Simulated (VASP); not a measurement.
Wanted: the native input for a VASP 6.6.1 run.

```
Task                   : single point
Functional             : PBEsol
Potentials or basis    : VASP PAW PBE potentials, release 64 (Mn_pv, Si)
Cutoff                 : 520 eV
k mesh                 : 3 × 3 × 3
Occupations            : fermi-dirac, width 0.24 eV
Spin                   : no spin polarisation
Dipole correction      : no
Further INCAR settings : LREAL = Auto; ALGO = Normal; EDIFF = 1e-06; NBANDS = 100
```

The structure of Mn3Si lies in POSCAR:

```
Mn3Si
1.0
    5.9875460000      0.0000000000      0.0000000000
    0.0000000000      5.9875460000      0.0000000000
    0.0000000000      0.0000000000      5.9875460000
Mn Si
12 4
Direct
    0.4634786939      0.6135568729      0.5231859597
    0.2777598702      0.3853999619      0.1893430130
    0.7842946008      0.8502648664      0.7605453052
   -0.0438075966      0.0861120733      0.3188284482
    0.7497228414      0.7385329482      0.1700529733
    0.2820521128      0.3642393729      0.6957942369
    0.0054112319      0.4711613072     -0.1156233288
    0.7567039986      0.2239481751      0.6828173011
    0.2989204592      0.7876014648      0.1837313651
    0.4723805045      0.0661706816     -0.1135356622
    0.1912803676      0.9347402091      0.6228428141
    0.7151844846      0.3807736926      0.1570927388
    0.0581373404      0.0423879833     -0.0122921811
    0.5006558613      0.5532650605     -0.1203498061
    0.5441628340      0.0841580173      0.4092828681
   -0.0436906873      0.5804047267      0.4677208325
```

The input as run:

INCAR

```
SYSTEM = Mn3Si
PREC = Accurate ; ENCUT = 520
EDIFF = 1E-6 ; ISMEAR = -1
SIGMA = 0.24 ; LREAL = Auto
LASPH = .TRUE. ; NELM = 60
ALGO = Normal ; ISIF = 2
LWAVE = .FALSE. ; LCHARG = .FALSE.
GGA = PS ; NBANDS = 100
```

KPOINTS

```
regular mesh
0
G
  3 3 3
  0 0 0
```

Potentials or basis: VASP PAW PBE potentials, release 64 (Mn_pv, Si).

Run with:

```bash
$ cat potpaw_PBE.64/Mn_pv/POTCAR potpaw_PBE.64/Si/POTCAR > POTCAR
$ mpirun -np 1 vasp_std > vasp.out
```

Results of the run:

```json
{"Pressure": "-20.3 GPa", "Largest force": "5.050 eV/Å", "Band gap on the k mesh": "zero (band 86 reaches 8.49 eV, above the bottom of band 87 at 8.45 eV)"}
```

Caveat: the PAW data sets were made with another functional, which shifts forces and pressure a little.

Wall time 18 min on 1 thread of Intel(R) Xeon(R) Platinum 8259CL CPU @ 2.50GHz (Skylake/Cascade Lake), with other jobs on the host, peak memory 0.44 GiB.

Checking the settings:

There is a warning in the output of the VASP run above:

```
Your highest band is occupied at some k-points! Unless you are
performing a calculation for an insulator or semiconductor, without
unoccupied bands, you have included TOO FEW BANDS!! Please increase
the parameter NBANDS in file INCAR to ensure that the highest band
is unoccupied at all k-points. It is always recommended to include
a few unoccupied bands to accelerate the convergence of
molecular-dynamics runs (even for insulators or semiconductors),
since the presence of unoccupied bands improves wavefunction
prediction and helps to suppress 'band-crossings'.
```

With 100 bands the highest one wasn't always empty. A run without an empty band can't tell whether further states should be occupied, and if they should, its results are off.

The run was repeated with this line in the INCAR, and nothing else changed:

```
NBANDS = 140
```

The warning no longer appears.

|  | first run | second run |
| --- | --- | --- |
| energy per atom, σ → 0 (eV) | -8.2982 | -8.2960 |
| pressure (GPa) | -20.26 | -20.20 |
| largest force on an atom (eV/Å) | 5.050 | 5.061 |

With the change the energy per atom rises by 0.0022 eV. As far as this setting goes, the second run's values are the better ones. The other settings and the input cell are as before, and weren't tested.

Both runs used VASP 6.6.1, the later one in a build with local bug fixes that don't change this comparison. The second took 17 min on one core of an Intel Xeon 6975P-C, on a shared host.
